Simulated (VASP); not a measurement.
Wanted: the native input for a VASP 6.6.1 run.

- Task: relaxation of cell and atoms
- Functional: PBE
- Potentials or basis: VASP PAW PBE potentials, release 64 (Ti_sv, Nb_sv, Te)
- Cutoff: 500 eV
- k mesh: 3 × 3 × 3
- Occupations: gaussian, width 0.2 eV
- Spin: no spin polarisation
- Dipole correction: no
- Further INCAR settings: ALGO = Normal; EDIFF = 1e-07; IBRION = 2; EDIFFG = -0.08; NSW = 36; ISIF = 3

The structure of TiNbTe3 lies in POSCAR:

```
TiNbTe3
1.0
    5.1639298700      0.0000000000      0.0000000000
    0.0000000000      5.1639298700      0.0000000000
    0.0000000000      0.0000000000      5.1639298700
Ti Nb Te
1 1 3
Direct
    0.5000000000      0.5000000000      0.5000000000
    0.0000000000      0.0000000000      0.0000000000
    0.0000000000      0.5000000000      0.5000000000
    0.5000000000      0.0000000000      0.5000000000
    0.5000000000      0.5000000000      0.0000000000
```

The cell was generated, and may not be a known phase.

One way to write it, as run:

INCAR

```
SYSTEM = TiNbTe3
PREC = Accurate ; ENCUT = 500
EDIFF = 1E-7 ; ISMEAR = 0
SIGMA = 0.2 ; LREAL = .False.
LASPH = .True. ; NELM = 120
ALGO = Normal ; ISIF = 3
LWAVE = .False. ; LCHARG = .False.
GGA = PE ; IBRION = 2
NSW = 36 ; EDIFFG = -0.08
GGA_COMPAT = .False. ; NELMIN = 4
```

KPOINTS

```
Automatic mesh
0
Gamma
  3 3 3
  0 0 0
```

Potentials or basis: VASP PAW PBE potentials, release 64 (Ti_sv, Nb_sv, Te).

The run is started by

```sh
$ cat potpaw_PBE.64/Ti_sv/POTCAR potpaw_PBE.64/Nb_sv/POTCAR potpaw_PBE.64/Te/POTCAR > POTCAR
$ mpirun -np 1 vasp_std > vasp.out
```

Results of the run:

| Property | Result |
| --- | --- |
| Relaxed volume | 28.54 Å³/atom |
| Relaxed cell | a = 5.226 Å, b = 5.226 Å, c = 5.226 Å, α = 90.00°, β = 90.00°, γ = 90.00° |
| Space group after relaxing (to 0.1 Å) | Pm-3m (No. 221) |
| Energy gained by relaxing | 6.6 meV/atom |
| Ionic steps | 3 |
| Pressure after relaxing | 0.0 GPa |

Caveat: the k points lie up to 0.40 Å⁻¹ apart in the final cell; the highest band isn't always empty, so the run may have too few bands.

Run time: 120 s on 1 thread of Intel Xeon 8481C, on a shared host, peak memory 0.25 GiB.

Refining the calculation:

The output of the VASP run above holds a warning:

```
Your highest band is occupied at some k-points! Unless you are
performing a calculation for an insulator or semiconductor, without
unoccupied bands, you have included TOO FEW BANDS!! Please increase
the parameter NBANDS in file INCAR to ensure that the highest band
is unoccupied at all k-points. It is always recommended to include
a few unoccupied bands to accelerate the convergence of
molecular-dynamics runs (even for insulators or semiconductors),
since the presence of unoccupied bands improves wavefunction
prediction and helps to suppress 'band-crossings'.
```

With 25 bands the highest one wasn't always empty. A run without an empty band can't tell whether further states should be occupied, and if they should, its results are off.

The run was repeated with this line in the INCAR, and nothing else changed:

```
NBANDS = 35
```

The warning no longer appears.

|  | first run | second run |
| --- | --- | --- |
| energy per atom, σ → 0 (eV) | -4.7862 | -4.7888 |
| relaxed volume per atom (Å³) | 28.54 | 28.59 |
| relaxed length of the first cell vector (Å) | 5.226 | 5.229 |

With the change the energy per atom falls by 0.0026 eV. As far as this setting goes, the second run's values are the better ones. The other settings and the input cell are as before, and weren't tested.

Both runs used VASP 6.6.1, the later one in a build with local bug fixes that don't change this comparison. The second took 79 s on one core of an Intel Xeon Platinum 8375C, on a shared host.
